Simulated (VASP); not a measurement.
# GaAs: structure and properties in VASP

What structure and properties does LDA give GaAs, and how near are they to the measured ones? The steps: full relaxation (LDA), second relaxation, density, ELF and potential (LDA), bands along the symmetry lines (LDA), total and projected DOS (LDA), vibrations at Γ (LDA), independent-particle dielectric function (LDA), bands along the symmetry lines (LDA + SOC), band structure (HSE06) and bands along the symmetry lines (TB-mBJ). The start is a cell from a database of measured crystal structures.

Program: VASP 6.6.1. Level of theory: LDA; plane waves and PAW (Ga_d, As), in the first sound run; inputs show where later runs differ. Results are calculated unless marked as measured.

**Measured values to reproduce.**

“Investigation of Radiation Effect on Structural and Optical Properties of GaAs under High-Energy Electron Irradiation” (2022, pmc:9457441) reports for GaAs, zincblende, by high-resolution XRD, reciprocal space mapping (commercial semi-insulating (001) wafer, relaxed): lattice constant a (cubic a from (004) reciprocal space maps; peak position was aligned …) 5.653 Å [Peak position aligned to 66.049 deg for all samples, so the value is effectively fixed by …].

“Evidence of valence band perturbations in GaAsN/GaAs(001): A combined variable-angle spectroscopic ellipsometry and modulated photoreflectance investigation” (2008, arxiv:0805.2212) reports for GaAs, zincblende, by variable-angle spectroscopic ellipsometry, parametric critical-point fit (semi-insulating GaAs(001) reference substrate with native oxide, 300 K): band gap (direct gap E0 at Gamma from ellipsometry) 1.412 ± 0.01 eV.

This is a report of a sequence of runs, with most program output left out.

### 1. Starting point

Before any relaxation, the start is as follows. Symmetry: F-43m, No. 216, cubic system. The conventional cell has a = 5.654 Å, b = 5.654 Å, c = 5.654 Å, α = 90.00°, β = 90.00°, γ = 90.00°. Nearest to Ga lie 4 As at 2.45 Å. Nearest to As lie 4 Ga at 2.45 Å. Farther neighbours are not listed.

### 2. Full relaxation (LDA)

The start need not lie at this functional's minimum. ISIF = 3 frees volume, shape and positions, and EDIFFG sets the threshold on forces and stress at which the search stops. LDA, the lowest rung, knows the local density alone.

Contents of INCAR:

```
SYSTEM = GaAs
PREC = Accurate
ENCUT = 400
EDIFF = 1E-06
NELM = 100
ISMEAR = 0
SIGMA = 0.05
LREAL = .FALSE.
ALGO = Normal
GGA = CA
NBANDS = 15
LORBIT = 11
LWAVE = .FALSE.
LCHARG = .FALSE.
KPAR = 2
IBRION = 2
NSW = 60
ISIF = 3
EDIFFG = -0.01
```

Contents of POSCAR:

```
GaAs
1.0
    0.0000000000      2.8268500000      2.8268500000
    2.8268500000      0.0000000000      2.8268500000
    2.8268500000      2.8268500000      0.0000000000
Ga As
1 1
Direct
    0.0000000000      0.0000000000      0.0000000000
    0.2500000000      0.2500000000      0.2500000000
```

Contents of KPOINTS:

```
Automatic mesh
0
Gamma
7 7 7
0 0 0
```

The projector-augmented-wave data sets are Ga_d and As (LDA family, release 64).

Command:

```bash
> mpirun -np 2 vasp_std
```

It took 7.6 s on 2 MPI ranks of Intel Xeon Platinum 8488C (Sapphire Rapids), shared host; peak memory 0.27 GiB.

The gap is read at the computed k points alone, so it is an upper bound if they miss the band edges. The run keeps the 24 symmetry operations of its start, so it cannot find a distortion of lower symmetry.

Relaxation path:

```csv
step,energy less that of the first step (eV),largest force (eV/Å),pressure (GPa),volume (Å³)
1,0.0000,0.0000,-1.84,45.18
2,-0.0052,0.0000,0.92,43.51
3,-0.0067,0.0000,0.00,44.04
```

```csv
"conventional cell, symmetrised",before,after,change
a (Å),5.654,5.606,-0.8 %
b (Å),5.654,5.606,-0.8 %
c (Å),5.654,5.606,-0.8 %
volume (Å³/atom),22.59,22.02,-2.5 %
```

The relaxed structure:

```cif
data_structure
_symmetry_space_group_name_H-M 'P 1'
_symmetry_Int_Tables_number 1
_cell_length_a 3.9638
_cell_length_b 3.9638
_cell_length_c 3.9638
_cell_angle_alpha 60.000
_cell_angle_beta 60.000
_cell_angle_gamma 60.000
_cell_volume 44.04
loop_
_atom_site_label
_atom_site_type_symbol
_atom_site_fract_x
_atom_site_fract_y
_atom_site_fract_z
_atom_site_occupancy
Ga1 Ga 0.00000 0.00000 0.00000 1
As2 As 0.25000 0.25000 0.25000 1
```

This step gave:

```yaml
electrons: 18
bands: 15
irreducible_k_points: 20
symmetry_operations: 24
free_energy_toten: -9.631 eV
fermi_energy: 4.283 eV
pressure: -0.004170 GPa
metallic: no
valence_top_at_k: 0, 0, 0
conduction_bottom_at_k: 0, 0, 0
least_direct_gap_at_k: 0, 0, 0
scf_cycles_over_all_ionic_steps: 26
gap_on_the_k_mesh: 0.5236 eV
least_direct_gap_on_the_k_mesh: 0.5236 eV
```

It ends with forces that vanish by symmetry and a pressure of 0.00 GPa. The volume lies -2.5 % from that of the database's start, which holds the thermal and zero-point expansion of its experiment.

### 3. Second relaxation

A relaxation keeps the plane waves of the cell it began with, so it is repeated from the new cell, on a basis made for it.

INCAR is that of step 2.

Contents of POSCAR:

```
GaAs
1.0
    0.0000000000      2.8028244386      2.8028244386
    2.8028244386      0.0000000000      2.8028244386
    2.8028244386      2.8028244386      0.0000000000
Ga As
1 1
Direct
    0.0000000000      0.0000000000      0.0000000000
    0.2500000000      0.2500000000      0.2500000000
```

KPOINTS is that of step 2.

Command:

```bash
> mpirun -np 2 vasp_std
```

Elapsed: 4 s, on 2 MPI ranks; peak memory 0.25 GiB; 7 s of CPU time.

Little changed from the start: no atom moved by 0.005 Å and no cell edge by 0.1 %.

This step gave:

| Item | Value |
| --- | --- |
| free energy (TOTEN) | -9.630 eV |
| pressure | -0.01815 GPa |
| SCF cycles over all ionic steps | 12 |
| gap on the k-mesh | 0.5235 eV |
| least direct gap on the k-mesh | 0.5235 eV |

It ends with forces that vanish by symmetry and a pressure of -0.02 GPa. The volume moved by under 0.01 %: the run met its threshold at the first step.

### 4. Density, ELF and potential (LDA)

The relaxed cell gets a fresh self-consistent run, on a basis set for its own volume, to fix the density and to check the remaining stress.

Edit INCAR of step 3 so:

```diff
@@ -13,7 +13,5 @@
 LWAVE = .FALSE.
-LCHARG = .FALSE.
-KPAR = 2
-IBRION = 2
-NSW = 60
-ISIF = 3
-EDIFFG = -0.01
+LCHARG = .TRUE.
+ISIF = 2
+LELF = .TRUE.
+LVHAR = .TRUE.
```

POSCAR is that of step 3.

KPOINTS is that of step 3.

Command:

```bash
> mpirun -np 2 vasp_std
```

The job ended after 4.2 s (2 MPI ranks; peak memory 0.23 GiB).

This step gave:

- SCF cycles: 12
- bands: 16
- Fermi energy: 4.269 eV
- pressure: -0.01558 GPa

Valence electrons inside each PAW sphere by angular momentum. Sphere charges, by row:

```csv
atom,s (e),p (e),d (e),tot (e)
Ga1,0.893,0.833,9.998,11.72
As2,1.214,1.615,0.033,2.862
```

Valence density in the ac plane of a cell with a along [110], b along [-110] and c along [001] of the cube at fractional y = 0.000, with atoms of Ga and As within 0.2 Å of it. It is the smooth field of the valence electrons, not physical close to the nuclei.

Values in units of 1e0 e/Å³, 8 rows by 16 columns, each cell a mean:
```
6.9 1.6 0.4 0.4 0.4 0.4 0.8 5.2 6.9 1.6 0.4 0.4 0.4 0.4 0.8 5.2
0.3 0.3 0.6 0.3 0.2 0.6 0.4 0.3 0.3 0.3 0.6 0.3 0.2 0.6 0.4 0.3
0.1 0.2 0.4 0.4 0.3 0.5 0.2 0.1 0.1 0.2 0.4 0.4 0.3 0.5 0.2 0.1
0.0 0.1 0.1 0.3 0.3 0.2 0.1 0.0 0.0 0.1 0.1 0.3 0.3 0.2 0.1 0.0
0.0 0.0 0.0 0.1 0.1 0.0 0.0 0.0 0.0 0.0 0.0 0.1 0.1 0.0 0.0 0.0
0.1 0.1 0.0 0.0 0.0 0.0 0.0 0.1 0.1 0.1 0.0 0.0 0.0 0.0 0.0 0.1
0.7 0.2 0.1 0.0 0.0 0.1 0.2 0.5 0.7 0.2 0.1 0.0 0.0 0.1 0.2 0.5
9.8 2.2 0.2 0.1 0.1 0.2 0.9 7.4 9.8 2.2 0.2 0.1 0.1 0.2 0.9 7.4
```
Columns run along a (7.9 Å), rows up along c (5.6 Å), edges of the conventional cell, whose origin can differ from the input's. Atoms in or near the plane, at fractional coordinates: Ga at (0.50, 0.00), Ga at (0.00, 0.00), As at (0.75, 0.75), As at (0.25, 0.75).

ELF in the ac plane of a cell with a along [110], b along [-110] and c along [001] of the cube at fractional y = 0.000, with atoms of Ga and As within 0.2 Å of it. It is the smooth field of the valence electrons, not physical close to the nuclei.

Ten even steps from '0' (0.02) to '9' (0.86), each cell a mean:
```
0146888753001468887530
2369999974223699999742
3489978996334899789963
3589756996335897569963
1378877885213788778852
0147898863001478988630
0025787631000257876310
0002354310000023543100
0000111000000001110000
0000000000000000000000
1100000001111000000011
3220000012332200000123
3321000123333210001233
1232211222112322112221
1134444432011344444320
```
Columns run along a (7.9 Å), rows up along c (5.6 Å), edges of the conventional cell, whose origin can differ from the input's. Atoms in or near the plane, at fractional coordinates: Ga at (0.50, 0.00), Ga at (0.00, 0.00), As at (0.75, 0.75), As at (0.25, 0.75).

Electrostatic potential energy in the ac plane of a cell with a along [110], b along [-110] and c along [001] of the cube at fractional y = 0.000, with atoms of Ga and As within 0.2 Å of it. With pseudopotentials it is smooth inside the atoms' cores, unlike the true potential.

Ten even steps from '0' (-49 eV) to '9' (4 eV), each cell a mean:
```
0168888873001688888730
3578534786335785347863
7885110378878851103788
9984052179999840521799
9985010289999850102899
9998533799999985337999
9999888999999998889999
9999999999999999999999
9999999999999999999999
9999999999999999999999
9999999999999999999999
9999999999999999999999
5789999998657899999986
1379999985113799999851
0158999972001589999720
```
Columns run along a (7.9 Å; values clipped at the 3rd and 97th percentile), rows up along c (5.6 Å), edges of the conventional cell, whose origin can differ from the input's. Atoms in or near the plane, at fractional coordinates: Ga at (0.50, 0.00), Ga at (0.00, 0.00), As at (0.75, 0.75), As at (0.25, 0.75).

In this run the pressure is -0.02 GPa, small enough to go on.

### 5. Bands along the symmetry lines (LDA)

Levels along the symmetry lines show where the bands peak and cross; KPOINTS_OPT computes them in the converged potential.

Contents of INCAR:

```
SYSTEM = GaAs
PREC = Accurate
ENCUT = 400
EDIFF = 1E-06
NELM = 100
ISMEAR = 0
SIGMA = 0.05
LREAL = .FALSE.
ALGO = Normal
GGA = CA
NBANDS = 21
LORBIT = 11
LWAVE = .FALSE.
LCHARG = .FALSE.
KPAR = 2
```

POSCAR is that of step 4.

KPOINTS is that of step 4.

Contents of KPOINTS_OPT:

```
Line mode
16
Line-mode
Reciprocal
  0.00000000   0.00000000   0.00000000 GAMMA
  0.50000000   0.00000000   0.50000000 X

  0.50000000   0.00000000   0.50000000 X
  0.50000000   0.25000000   0.75000000 W

  0.50000000   0.25000000   0.75000000 W
  0.37500000   0.37500000   0.75000000 K

  0.37500000   0.37500000   0.75000000 K
  0.00000000   0.00000000   0.00000000 GAMMA

  0.00000000   0.00000000   0.00000000 GAMMA
  0.50000000   0.50000000   0.50000000 L

  0.50000000   0.50000000   0.50000000 L
  0.62500000   0.25000000   0.62500000 U

  0.62500000   0.25000000   0.62500000 U
  0.50000000   0.25000000   0.75000000 W

  0.50000000   0.25000000   0.75000000 W
  0.50000000   0.50000000   0.50000000 L

  0.50000000   0.50000000   0.50000000 L
  0.37500000   0.37500000   0.75000000 K

  0.62500000   0.25000000   0.62500000 U
  0.50000000   0.00000000   0.50000000 X
```

Command:

```bash
> mpirun -np 2 vasp_std
```

It took 22 s on 2 MPI ranks; peak memory 0.3 GiB.

Spin-orbit coupling is off here; it would split degenerate levels, and it lifts a valence top of As p states by about 0.1 eV.

Numbers from this step:

| Quantity | Value |
| --- | --- |
| bands | 21 |
| Fermi energy | 4.282 eV |
| pressure | -0.01662 GPa |
| least gap on mesh and path | 0.5234 eV |
| least direct gap on mesh and path | 0.5235 eV |

Electronic bands along the path, in eV, zero at the valence-band top; v1 is the highest filled band, c1 the lowest empty one:

```csv
point,v3,v2,v1,c1,c2,c3,c4
Γ,0.00,0.00,0.00,0.52,3.68,3.68,3.68
0.53 of the way,-4.44,-1.89,-1.89,1.75,3.11,6.91,6.91
X,-7.00,-2.78,-2.78,1.29,1.53,10.24,10.24
0.53 of the way,-6.90,-3.32,-3.22,2.57,2.82,7.96,8.17
W,-6.80,-3.69,-3.50,4.64,4.66,5.38,5.94
0.53 of the way,-6.80,-3.93,-2.85,2.74,4.67,6.74,7.10
K,-6.80,-4.03,-2.35,1.83,4.60,7.96,8.10
0.53 of the way,-4.39,-2.34,-0.61,2.63,4.54,4.63,5.60
Γ,0.00,0.00,0.00,0.52,3.68,3.68,3.68
0.47 of the way,-3.96,-0.65,-0.65,1.45,4.52,4.52,5.67
L,-6.84,-1.19,-1.19,0.93,4.59,4.59,7.59
0.47 of the way,-6.70,-2.99,-1.64,2.30,4.52,5.69,7.70
U,-6.80,-4.03,-2.35,1.83,4.60,7.96,8.10
0.47 of the way,-6.80,-3.93,-2.85,2.74,4.67,6.74,7.10
W,-6.80,-3.69,-3.50,4.64,4.66,5.38,5.94
0.53 of the way,-6.67,-3.23,-1.92,2.88,4.06,6.21,7.73
L,-6.84,-1.19,-1.19,0.93,4.59,4.59,7.59
0.47 of the way,-6.70,-2.99,-1.64,2.30,4.52,5.69,7.70
K,-6.80,-4.03,-2.35,1.83,4.60,7.96,8.10
jump to U,-6.80,-4.03,-2.35,1.83,4.60,7.96,8.10
0.47 of the way,-6.94,-3.40,-2.66,1.52,2.59,9.16,9.39
X,-7.00,-2.78,-2.78,1.29,1.53,10.24,10.24
```

Of the projections kept (Ga, As), the largest for each band there; the rest of the weight can lie on other orbitals:

```csv
point,v3,v2,v1,c1,c2,c3,c4
Γ,As 0.74,As 0.74,As 0.74,Ga 0.53,Ga 0.79,Ga 0.79,Ga 0.79
X,Ga 0.74,As 0.61,As 0.61,Ga 0.65,Ga 0.63,Ga 0.57,Ga 0.57
W,Ga 0.76,As 0.63,As 0.56,As 0.73,As 0.57,Ga 0.73,Ga 0.75
K,Ga 0.74,As 0.59,As 0.61,Ga 0.63,As 0.54,Ga 0.59,Ga 0.56
Γ,As 0.74,As 0.74,As 0.74,Ga 0.53,Ga 0.79,Ga 0.79,Ga 0.79
L,Ga 0.62,As 0.65,As 0.65,Ga 0.62,Ga 0.67,Ga 0.67,As 0.54
```

The path finds the gap of the mesh within 0.02 eV, so the mesh comes close to both band edges.

### 6. Total and projected DOS (LDA)

Here the states are counted by energy and projected on the atoms. The mesh is finer than in the run before.

Edit INCAR of step 5 so:

```diff
@@ -5,3 +5,3 @@
 NELM = 100
-ISMEAR = 0
+ISMEAR = -5
 SIGMA = 0.05
@@ -15 +15,2 @@
 KPAR = 2
+NEDOS = 2001
```

POSCAR is that of step 5.

Contents of KPOINTS:

```
Automatic mesh
0
Gamma
10 10 10
0 0 0
```

Command:

```bash
> mpirun -np 2 vasp_std
```

Wall time 9.2 s (2 MPI ranks); peak memory 0.28 GiB; 18 s of CPU time.

This step gave:

- irreducible k-points: 47
- free energy (TOTEN): -9.640 eV
- Fermi energy: 4.051 eV
- pressure: 0.009725 GPa
- gap on the k-mesh: 0.5254 eV
- least direct gap on the k-mesh: 0.5254 eV

The density of states has structure finer than the step of the table below, so its rows give means over 0.5 eV, whole bins alone (the curve runs from -12.0 to 8.50 eV). Peaks (eV: height): total -10.40: 2.01, -6.64: 3.04, 2.34: 1.97, 4.35: 1.97; As p -6.64: 0.469, -3.74: 0.395, -2.69: 0.501, 7.88: 0.334; Ga p 4.38: 0.383, 5.95: 0.332, 7.67: 0.302, 7.88: 0.316; Ga s -6.64: 1.15, 2.34: 0.320; As s -10.40: 1.15.

States under -12.0 eV and over 8.5 eV are left out. The density of states by energy, zero at the valence-band top; means over each step; values in states/eV/cell:

```csv
energy (eV),total,As p,Ga p,Ga s,As s
-11.5,0.719,0.00508,0.0173,0.0839,0.336
-11.0,1.27,0.00673,0.0422,0.105,0.640
-10.5,1.26,0.00358,0.0583,0.0446,0.700
-10.0,3.7e-4,0,1.9e-5,3.6e-6,2.1e-4
-9.5,0,0,0,0,0
-9.0,0,0,0,0,0
-8.5,0,0,0,0,0
-8.0,0,0,0,0,0
-7.5,0,0,0,0,0
-7.0,0.285,0.0429,0.00199,0.127,0.00443
-6.5,1.77,0.273,0.0543,0.660,0.0742
-6.0,0.647,0.102,0.0281,0.207,0.0515
-5.5,0.402,0.0655,0.0204,0.116,0.0414
-5.0,0.268,0.0455,0.0152,0.0710,0.0320
-4.5,0.202,0.0356,0.0122,0.0501,0.0262
-4.0,0.646,0.155,0.0909,0.0396,0.0216
-3.5,1.13,0.291,0.175,0.0473,0.0229
-3.0,1.24,0.344,0.207,0.0419,0.0200
-2.5,1.52,0.459,0.268,0.0325,0.0156
-2.0,1.41,0.457,0.249,0.0253,0.0126
-1.5,1.32,0.465,0.230,0.0140,0.00707
-1.0,0.774,0.293,0.127,0.00535,0.00280
-0.5,0.315,0.129,0.0451,0.00185,0.00102
0.0,0.0421,0.0184,0.00524,4.9e-5,2.3e-5
0.5,1.4e-4,0,0,3.7e-5,3.4e-5
1.0,0.0181,0.00183,0.00120,0.00481,0.00283
1.5,0.343,0.0277,0.0336,0.0566,0.0321
2.0,1.13,0.124,0.110,0.181,0.0839
2.5,1.78,0.234,0.170,0.284,0.108
3.0,0.919,0.131,0.0872,0.127,0.0457
3.5,0.826,0.0987,0.140,0.0697,0.0408
4.0,1.15,0.139,0.224,0.0683,0.0362
4.5,1.73,0.206,0.333,0.0680,0.0361
5.0,1.10,0.150,0.230,0.0348,0.0129
5.5,1.42,0.194,0.288,0.0315,0.0169
6.0,1.28,0.188,0.260,0.0320,0.0220
6.5,0.922,0.137,0.195,0.0194,0.0214
7.0,0.972,0.145,0.214,0.0175,0.0220
7.5,1.21,0.183,0.273,0.0190,0.0231
8.0,1.01,0.136,0.171,0.0223,0.0153
```

The gap on this mesh is 0.53 eV. In the top eV of the valence band the largest shares in the PAW spheres are As p 40 % and Ga p 15 %; in the lowest eV of the conduction band, Ga s 19 %, As s 11 % and Ga p 9 %. The rest lies in smaller channels or between the spheres.

### 7. Vibrations at Γ (LDA)

Zone-centre modes test whether the atoms sit at a minimum within this cell. IBRION = 8 takes the force constants from linear response, which needs tightly converged orbitals.

Contents of INCAR:

```
SYSTEM = GaAs
PREC = Accurate
ENCUT = 400
EDIFF = 1E-08
NELM = 100
ISMEAR = 0
SIGMA = 0.05
LREAL = .FALSE.
ALGO = Normal
GGA = CA
NBANDS = 15
LORBIT = 11
LWAVE = .FALSE.
LCHARG = .FALSE.
KPAR = 2
IBRION = 8
LEPSILON = .TRUE.
ISIF = 2
```

POSCAR is that of step 6.

Contents of KPOINTS:

```
Automatic mesh
0
Gamma
7 7 7
0 0 0
```

Command:

```bash
> mpirun -np 2 vasp_std
```

Wall time 92 s (2 MPI ranks); peak memory 0.41 GiB; 3 min of CPU time.

Energies printed during the response cycles are not total energies of the cell. With a direct gap this small, the dielectric response converges slowly with the mesh, so tensor and charges are uncertain; a mesh that holds the point of the least gap tends to give too large a tensor.

This step gave:

| Item | Value |
| --- | --- |
| bands | 15 |
| irreducible k-points | 20 |
| pressure of the cell | -0.01549 GPa |
| largest force of the cell | 0 eV/Å |
| Fermi energy | 4.284 eV |
| gap on the k-mesh | 0.5235 eV |
| least direct gap on the k-mesh | 0.5235 eV |

Electronic dielectric tensor with local fields:

```
37.72  0.00  0.00
 0.00 37.72  0.00
 0.00  0.00 37.72
```

Born effective charge (e), principal values of the symmetric part by kind of site:

```csv
atom,atoms with these values,low,middle,high,mean
Ga1,1,2.33,2.33,2.33,2.33
As2,1,-2.33,-2.33,-2.33,-2.33
```

In full for Ga1:

```
2.33 0.00 0.00
0.00 2.33 0.00
0.00 0.00 2.33
```

Transverse limit, no LO-TO splitting. The modes at Γ (shares of kinetic energy by element, %):

```csv
mode,frequency (cm⁻¹),symmetry,Ga %,As %
1,-0.1,acoustic,48,52
2,-0.1,acoustic,48,52
3,-0.1,acoustic,48,52
4,270.3,T2,52,48
5,270.3,T2,52,48
6,270.3,T2,52,48
```

Displacements in mode 4 (270.3 cm⁻¹), the largest set to 1:
```
Ga1  0.00  0.00 -1.00
As2  0.00  0.00  0.93
```

The three acoustic modes lie within 0.1 cm⁻¹ of zero, and all others are real. By the characters of their eigenvectors the optical modes sort into (cm⁻¹) Raman active: T2 270; infrared active: T2 270.

### 8. Independent-particle dielectric function (LDA)

LOPTICS sums transitions from filled to empty bands. The mesh is finer than in the run before. NBANDS is raised for it.

Contents of INCAR:

```
SYSTEM = GaAs
PREC = Accurate
ENCUT = 400
EDIFF = 1E-06
NELM = 100
ISMEAR = 0
SIGMA = 0.05
LREAL = .FALSE.
ALGO = Normal
GGA = CA
NBANDS = 25
LORBIT = 11
LWAVE = .FALSE.
LCHARG = .FALSE.
KPAR = 2
LOPTICS = .TRUE.
NEDOS = 1500
CSHIFT = 0.1
```

POSCAR is that of step 7.

Contents of KPOINTS:

```
Automatic mesh
0
Gamma
10 10 10
0 0 0
```

Command:

```bash
> mpirun -np 2 vasp_std
```

Elapsed: 12 s, on 2 MPI ranks; peak memory 0.36 GiB; 23 s of CPU time.

With so small a gap the low-energy part of the spectrum hangs on the few k-points near the gap and is not converged. These are independent-particle spectra without excitons or local fields, and fine structure depends on the mesh and on CSHIFT.

Numbers from this step:

| Property | Result |
| --- | --- |
| bands | 25 |
| irreducible k-points | 47 |
| Fermi energy | 4.272 eV |
| pressure | 0.008227 GPa |
| gap on the k-mesh | 0.5254 eV |
| least direct gap on the k-mesh | 0.5254 eV |

The imaginary dielectric function, xx has structure finer than the step of the table below, so its rows give means over 1 eV, whole bins alone (the curve runs from 0 to 25.0 eV). Peaks (eV: height): 0.5: 17.3, 2.1: 24.6, 4.2: 40.9, 5.2: 21.1.

Imaginary dielectric function, xx against photon energy; means over each step:

```csv
photon energy (eV),"imaginary dielectric function, xx"
1,4.06
2,11.4
3,11.9
4,22.0
5,13.4
6,7.07
7,4.37
8,2.67
9,1.80
10,1.43
11,0.930
12,0.572
13,0.470
14,0.386
15,0.283
16,0.236
17,0.275
18,0.205
19,0.217
20,0.216
21,0.185
22,0.142
23,0.133
24,0.115
```

The real dielectric function, xx by photon energy:

```csv
photon energy (eV),"real dielectric function, xx"
0,21.9
1,14.1
2,25.8
3,12.3
4,17.7
5,2.06
6,-7.66
7,-4.55
8,-3.49
9,-3.01
10,-2.21
11,-1.46
12,-0.919
13,-0.756
14,-0.471
15,-0.232
16,-0.0269
17,0.0434
18,0.172
19,0.299
20,0.299
21,0.335
22,0.394
23,0.433
24,0.513
```

The mean of ε2 over directions passes 5 % of its top at 0.31 eV, against a least direct gap of 0.53 eV on this mesh; what lies under the gap is the tail of the broadening by CSHIFT.

### Going back: too coarse a k mesh for the dielectric tensor

The dielectric tensor of the phonon run in step 7 comes from a 7×7×7 mesh. It converges far more slowly with the k mesh than the energy does, because the transitions with the least energy weigh most and often lie in a small part of the zone. VASP doesn't warn of that, so only denser meshes can show it.

The rerun has a denser mesh (without the modes, to save time). Changes to INCAR:

```diff
-KPAR = 2
-IBRION = 8
```

KPOINTS:

```
Automatic mesh
0
Gamma
56 56 56
0 0 0
```

VASP rounds the bands to 16 for these ranks. Before and after:

| run | k mesh | ε∞ xx | Born charge xx of the first Ga (e) | Born charge xx of the first As (e) | wall time |
| --- | --- | --- | --- | --- | --- |
| first run | 7×7×7 | 37.720 | 2.327 | -2.327 | 92 s |
| the same again | 7×7×7 | 37.720 | 2.327 | -2.327 | 18 s (on 32 ranks) |
| test | 11×11×11 | 19.321 | 2.091 | -2.091 | 26 s (on 32 ranks) |
| test | 14×14×14 | 16.191 | 2.059 | -2.059 | 48 s (on 32 ranks) |
| test | 21×21×21 | 14.314 | 2.045 | -2.045 | 2.3 min (on 32 ranks) |
| test | 28×28×28 | 13.943 | 2.044 | -2.044 | 5.5 min (on 32 ranks) |
| test | 42×42×42 | 13.804 | 2.044 | -2.044 | 37 min (on 8 ranks) |
| rerun | 56×56×56 | 13.786 | 2.044 | -2.044 | 2.4 h |

The last step of the series changes these results by at most 0.018 in ε∞ and 0.001 e, which is about how well the rerun is converged in this setting. The first run was on 2 MPI ranks of Intel Xeon Platinum 8488C (Sapphire Rapids), shared host. The new runs used another build of VASP 6.6.1, and the rerun was on 4 MPI ranks of AMD EPYC (Zen 3) in a virtual machine, shared host.

ε∞ xx goes from 37.720 to 13.786 (-63.5 %), the Born charge xx of the first Ga goes from 2.327 to 2.044 e (-12.2 %) and the Born charge xx of the first As goes from -2.327 to -2.044 e (-12.2 %). The new values replace the first ones. The other numbers above are still those of the first settings.

[end of part 1 of 2]

[Lines on the potential files, build, host, timing and source positions are cut from VASP's logs without a mark.]

[Logs are printed without paths, hosts, clocks, repeated set-up lines and the standing remarks that a program may print on its own settings, such as how far it seeks lower states.]

[Hosts, paths, dates, database ids (printed as entryN), source tags and the programs' standing remarks are cut or masked in the printed files.]

[A measured line is paired with the nearest computed mode of its activity, which favours agreement.]
